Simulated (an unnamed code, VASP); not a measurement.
# KGeF3 in two plane-wave programs, part 2 of 2

One calculation is typed for both programs; each brings its own data sets. How far apart do they land? The cell is taken from a series of runs on this material, whose earlier steps may have relaxed, scaled, displaced or heated it; both programs get it as it stands.

VASP 6.6.1 and the unnamed code.

So far: The starting structure; VASP: dielectric response, PBE.

The structure was built from a prototype and need not be the compound's stable phase.

## (3) the unnamed code: dielectric response, PBE

Level of this step: the unnamed code beside VASP: Kohn-Sham DFT, plane waves, PBE (unnamed code).

The unnamed code runs on its default PAW (the set named soft_2) files.

The same cell, functional and mesh now go to the unnamed code, which takes its cutoff from its data sets.

input.yaml reads:

```yaml
crystal:
  lattice:
    - [4.4504620161, 0.0, 0.0]
    - [0.0, 4.4504620161, 0.0]
    - [0.0, 0.0, 4.4504620161]
  atoms:
    - { symbol: Ge, position: [0.5, 0.5, 0.5] }
    - { symbol: K, position: [0.0, 0.0, 0.0] }
    - { symbol: F, position: [0.5, 0.5, 0.0] }
    - { symbol: F, position: [0.5, 0.0, 0.5] }
    - { symbol: F, position: [0.0, 0.5, 0.5] }
kpoints:
  mp_grid: { grid: [5, 5, 5] }
scf:
  occupations: { method: fixed }
hamiltonian:
  xc: pbe
  pseudopotentials: { kind: paw }
dielectric: {}
```

On the command line:

```console
$ dft run input.yaml --threads 2 --pin off --max-ram 5120MiB --backend cpu --events-out ev --progress --plain --runs-dir out
```

Numbers of over 12 decimals in the logs are rounded to 6 here.

What it wrote:

```text
Engine: dft, aarch64-unknown-linux-gnu
Pseudopotentials: kind: paw
Pseudopotential: Ge, paw, valence charge 14, recommended cutoff 420 eV (normal), Ge.paw
Pseudopotential: K, paw, valence charge 9, recommended cutoff 420 eV (normal), K.paw
Pseudopotential: F, paw, valence charge 7, recommended cutoff 420 eV (normal), F.paw
Functional definition: PBE
  parameter kappa = 0.804
  parameter beta = 0.066725
  exchange = pbe_x(kappa = kappa, mu = beta*pi^2/3)
  correlation = pbe_c(beta = beta)
Crystal: 5 atoms, lattice volume = 88.149 Å³
Basis set: ecut = 420 eV, 1743 PW (Γ), exchange–correlation on 60×60×60 points (8 copies of the dense FFT grid, shifted against one another)
Bands: 27, of which v1, the nominal top of the filled ones, is band 22 counted from 1 (21 counted from 0)
Symmetry: 48 space group operations
k-points: 18 of 125 (irreducible under 8 space group operations, time reversal used)
Non-local potential: Ge, projectors of the file, l = 0: 2, l = 1: 2, l = 2: 3, l = 3: 1
Non-local potential: K, projectors of the file, l = 0: 3, l = 1: 2, l = 2: 2
Non-local potential: F, projectors of the file, l = 0: 2, l = 1: 2, l = 2: 1
PAW form: soft (Blöchl's): semilocal exchange-correlation on the pseudo side does not see the compensation charge
PAW one-centre angular grid: Ge, 590 points (default); XC on 64 Gauss nodes
PAW one-centre angular grid: K, 110 points (default); XC on 64 Gauss nodes
PAW one-centre angular grid: F, 110 points (default); XC on 64 Gauss nodes
Initial density: superposition of atomic densities (neutral atoms: chi_scale 0, normalization atom), corrected by the library's trained network
Initial wavefunctions: pseudopotential atomic-orbital guess
Functional: x = pbe(κ = 0.804, μ = 0.219515), c = pbe(β = 0.066725)
SCF iter   1: F=—  HF=-8261.145335 eV  |F-HF|=—  |Δ(HF+E_count)|=         —  Δρ=1.57e-3  dr2=1.24e-3  ethr=1.77e-3  ⟨swp⟩=4.8  Hψ=1951  notcnv=0  defer=42
preconditioner: auto → Resta (q_TF=auto, 2.430 Å⁻¹)  ε∞=2.9  [insulator: Δε(μ)=3.047 eV  Ē_g=18.654 eV  n_scr=18 (ndim 8)  ℏωp=25.6 eV  f_vac=0.137  ε∞_Penn≈2.9]
SCF iter   2: F=—  HF=-8261.144970 eV  |F-HF|=—  |Δ(HF+E_count)|=   3.65e-4  Δρ=8.34e-4  dr2=3.62e-4  ethr=2.82e-6  ⟨swp⟩=2.0  Hψ=1049  notcnv=0  defer=50
SCF iter   3: F=—  HF=-8261.145037 eV  |F-HF|=—  |Δ(HF+E_count)|=   6.66e-5  Δρ=3.21e-4  dr2=7.61e-5  ethr=8.22e-7  ⟨swp⟩=2.0  Hψ=886  notcnv=0  defer=50
SCF iter   4: F=—  HF=-8261.145021 eV  |F-HF|=—  |Δ(HF+E_count)|=   1.58e-5  Δρ=9.67e-5  dr2=4.45e-6  ethr=1.73e-7  ⟨swp⟩=2.0  Hψ=846  notcnv=0  defer=25
SCF iter   5: F=—  HF=-8261.145025 eV  |F-HF|=—  |Δ(HF+E_count)|=   3.80e-6  Δρ=4.45e-5  dr2=9.47e-7  ethr=1.01e-8  ⟨swp⟩=2.0  Hψ=840  notcnv=0  defer=18
SCF iter   6: F=—  HF=-8261.145024 eV  |F-HF|=—  |Δ(HF+E_count)|=   1.36e-6  Δρ=2.49e-5  dr2=3.79e-7  ethr=2.15e-9  ⟨swp⟩=2.0  Hψ=846  notcnv=0  defer=18
SCF iter   7: F=—  HF=-8261.145023 eV  |F-HF|=—  |Δ(HF+E_count)|=   8.85e-8  Δρ=5.22e-6  dr2=1.77e-8  ethr=8.61e-10  ⟨swp⟩=2.2  Hψ=678  notcnv=0  defer=18
SCF iter   8: F=—  HF=-8261.145023 eV  |F-HF|=—  |Δ(HF+E_count)|=  2.00e-11  Δρ=1.05e-6  dr2=5.04e-10  ethr=4.02e-11  ⟨swp⟩=2.0  Hψ=646  notcnv=0  defer=18
SCF iter   9: F=-8261.145023 eV  HF=-8261.145023 eV  |F-HF|=8.19e-11  |Δ(HF+E_count)|=  1.46e-10  Δρ=2.98e-7  dr2=3.78e-11  ethr=1.00e-12  ⟨swp⟩=7.8  Hψ=1768  notcnv=0
SCF 1 converged in 9 iterations: F = -8261.145023 eV  dr2 = 3.78e-11
  greatest PAW one-centre occupation: 0.999 electrons in one spin orbital (limit 2), on the Ge atom at site 0 (counted from 0), in its partial waves of l = 2
NSCF: frozen V_eff on 5 k-points
DFPT response loops at Γ: preconditioner auto → none (the input reference at scf.mixing.eps_inf says where Resta's filter doesn't serve); β = 0.50; Broyden in place of MSR1
── the response to a field inside a basis, on 10×10×10 k-points: an SCF that follows is theirs, and a resumed run solves both again ──
Bands: 23, of which v1, the nominal top of the filled ones, is band 22 counted from 1 (21 counted from 0)
k-points: 35 of 1000
Initial density: handed on by an earlier stage of this run
Initial wavefunctions: pseudopotential atomic-orbital guess (no wavefunctions were taken with the density)
Eigensolver: Dense (35 Hₖ)
SCF iter   1: F=—  HF=-8261.122006 eV  |F-HF|=—  |Δ(HF+E_count)|=         —  Δρ=5.10e-4  dr2=7.16e-5  ethr=1.00e-1
preconditioner: auto → Resta (q_TF=auto, 2.430 Å⁻¹)  ε∞=3.3  [insulator: Δε(μ)=2.289 eV  Ē_g=16.841 eV  n_scr=18 (ndim 8)  ℏωp=25.6 eV  f_vac=0.129  ε∞_Penn≈3.3]
SCF iter   2: F=—  HF=-8261.121989 eV  |F-HF|=—  |Δ(HF+E_count)|=   1.70e-5  Δρ=1.49e-4  dr2=1.49e-5  ethr=1.63e-7
SCF iter   3: F=—  HF=-8261.121988 eV  |F-HF|=—  |Δ(HF+E_count)|=   8.28e-7  Δρ=8.28e-5  dr2=2.02e-6  ethr=3.38e-8
SCF iter   4: F=-8261.121989 eV  HF=-8261.121989 eV  |F-HF|=9.81e-9  |Δ(HF+E_count)|=   5.57e-7  Δρ=1.42e-5  dr2=8.56e-8  ethr=4.60e-9
SCF 1 converged in 4 iterations: F = -8261.121989 eV  dr2 = 8.56e-8
DFPT response loops at Γ: mixed as the last ones told, above
SCF converged after 9 iterations
Free energy (F): -8261.145023 eV
Harris-Foulkes:  -8261.145023 eV  (|F-HF|=8.19e-11)
Internal energy: -8261.145023 eV  (E = F + TS)
E sigma→0 (E₀):  -8261.145023 eV
Fermi energy:    4.685010 eV
--- Per-component energies (eV) ---
  E_band       = -410.912944
  E_kinetic    = 980.200891
  E_local      = -5110.559060  (includes V_loc(G=0)·N_el)
  E_nonlocal   = 643.514688
  E_hartree    = 2067.511920
  E_xc         = -450.431155
  E_vxc        = -536.114038  (∫ρ·V_xc dr)
  E_paw        = -3393.719003  (= ΣΔE_a)
  E_vpaw       = -522.986396  (= ΣTr[D̂ρ^β])
  E_aug_tail   = 0.006837  (compensation charges beyond the density's cutoff)
  E_ewald      = -2997.670140
  E_smearing   = -0.000000  (= −TS)
  E_closure    = -0.000000  (closes the sum)
  Σ components = -8261.145023   (vs F -8261.145023, Δ=0.00e0)
--- Band table (eV; the first three rows and the last of 18) ---
  k-point 0: bands = [... 18 lower, 0.6265, 0.6696, 0.6696, 0.6696, 8.7887, 10.6567, 10.6567, 11.0900, ... 1 higher]
  k-point 1: bands = [... 18 lower, 0.5866, 0.6437, 0.6437, 1.1812, 8.8761, 10.3417, 10.8477, 10.8477, ... 1 higher]
  k-point 2: bands = [... 18 lower, 0.5229, 0.6159, 0.6159, 2.4637, 8.0888, 10.5860, 10.5860, 11.1252, ... 1 higher]
  k-point 17: bands = [... 18 lower, 0.9267, 0.9267, 0.9661, 4.6850, 7.7260, 7.7260, 7.9899, 12.0165, ... 1 higher]
--- Dielectric response (ions clamped): 3 representative field directions + reference, inside a basis on a mesh of 1000 k-points (Σ response iterations 15) ---
  ε∞ (high-frequency dielectric tensor):
        3.423368    -0.000000     0.000000
       -0.000000     3.423368     0.000000
        0.000000     0.000000     3.423368
  Born effective charges Z* (e; rows j = field, columns β = displacement):
    site 0:
         3.65179    0.00000    0.00000
        -0.00000    3.65179    0.00000
         0.00000    0.00000    3.65179
    site 1:
         1.21864   -0.00000    0.00000
         0.00000    1.21864    0.00000
        -0.00000    0.00000    1.21864
    site 2:
        -0.51540   -0.00000    0.00000
         0.00000   -0.51540    0.00000
         0.00000    0.00000   -3.83964
    site 3:
        -0.51540    0.00000    0.00000
        -0.00000   -3.83964    0.00000
         0.00000    0.00000   -0.51540
    site 4:
        -3.83964    0.00000   -0.00000
        -0.00000   -0.51540    0.00000
         0.00000    0.00000   -0.51540
  Z* charge neutrality: 2.447e-3 e pre-enforcement
  solved inside a basis spanned on kpoints, on 10×10×10 k-points, its susceptibility summed on 12×12×12: ε∞ is read to err by 1.1e-2, Z* by 2.4e-2 e (field_mesh: kpoints solves on kpoints); Z* is corrected for what the basis lacks
```

Run time: 29 s. Hardware: 2 threads of Arm Neoverse V1, shared host; peak memory 0.56 GiB.

The column dr2 measures how far the density is from self-consistency, as an energy; F and HF (Harris–Foulkes) agree once it is small.

## (4) Side by side

Known differences besides the potentials themselves: fixed occupations in the unnamed code, narrow Gaussian smearing in VASP; VASP's response is taken on the typed mesh, the unnamed code refines its own for the field response alone; the cutoff is 420 eV in the unnamed code and 520 eV in VASP. Total energies have different zeros and are not compared.

Both answers:

| quantity | unnamed code | VASP | difference |
| --- | --- | --- | --- |
| ε∞ xx | 3.42 | 3.20 | +7.11 % |
| ε∞ yy | 3.42 | 3.20 | +7.11 % |
| ε∞ zz | 3.42 | 3.20 | +7.11 % |

## (5) Summary of results

- difference in ε∞ xx (dielectric response, PBE): 7.1 %

What this shows: The difference in ε∞ xx is 7.1 % (dielectric response, PBE), beyond the 5 % picked in this series as the mark of a large difference. What causes the difference of the dielectric response, PBE pair stays open here. 1 further pair of this series is not shown here. Such differences can come from data sets, numerical settings and the points named under the comparisons, not from the functional's error against experiment.

## A fault in the set-up: too coarse a k mesh for the dielectric tensor

The run discussed here is from an earlier part, so its input isn't shown above.

The dielectric tensor of VASP's dielectric run of KGeF3 at PBE comes from a 5×5×5 mesh. It converges far more slowly with the k mesh than the energy does, because the transitions with the least energy weigh most and often lie in a small part of the zone. VASP doesn't warn of that, so only denser meshes can show it.

The rerun has a denser mesh.

KPOINTS:

```
Automatic mesh
0
Gamma
10 10 10
0 0 0
```

VASP rounds the bands to 32 for these ranks. The runs side by side:

| run | k mesh | ε∞ xx |
| --- | --- | --- |
| first run | 5×5×5 | 3.196 |
| the same again | 5×5×5 | 3.196 |
| test | 8×8×8 | 3.448 |
| rerun | 10×10×10 | 3.426 |

The last two rows agree within 0.022 in ε∞, so these results are converged in this setting to about that. The first run was on 2 MPI ranks of Intel Xeon Platinum 8375C at 2.90GHz (Ice Lake), shared host. The new runs used another build of VASP 6.6.1, on 16 MPI ranks of AMD EPYC (Zen 3) in a virtual machine, shared host.

ε∞ xx goes from 3.196 to 3.426 (+7.2 %). The new values replace the first ones. The other numbers above are still those of the first settings.

Beside the unnamed code, whose run is unchanged and keeps its own mesh (differences are the unnamed code less VASP):

| quantity | unnamed code | VASP, first | VASP, rerun | difference, first | difference, rerun |
| --- | --- | --- | --- | --- | --- |
| ε∞ xx | 3.423 | 3.196 | 3.426 | +0.227 | -0.003 |

The rerun lies closer to the unnamed code, so VASP's set-up was at least part of the first difference there.

[Lines on the potential files, build, host, timing and source positions are cut from VASP's logs without a mark.]

[Logs are printed without paths, hosts, clocks, repeated set-up lines and the standing remarks that a program may print on its own settings, such as how far it seeks lower states.]

[Hosts, paths, dates, database ids (printed as entryN), source tags and the programs' standing remarks are cut or masked in the printed files.]

[VASP runs that did not converge can be left out without a line of their own.]
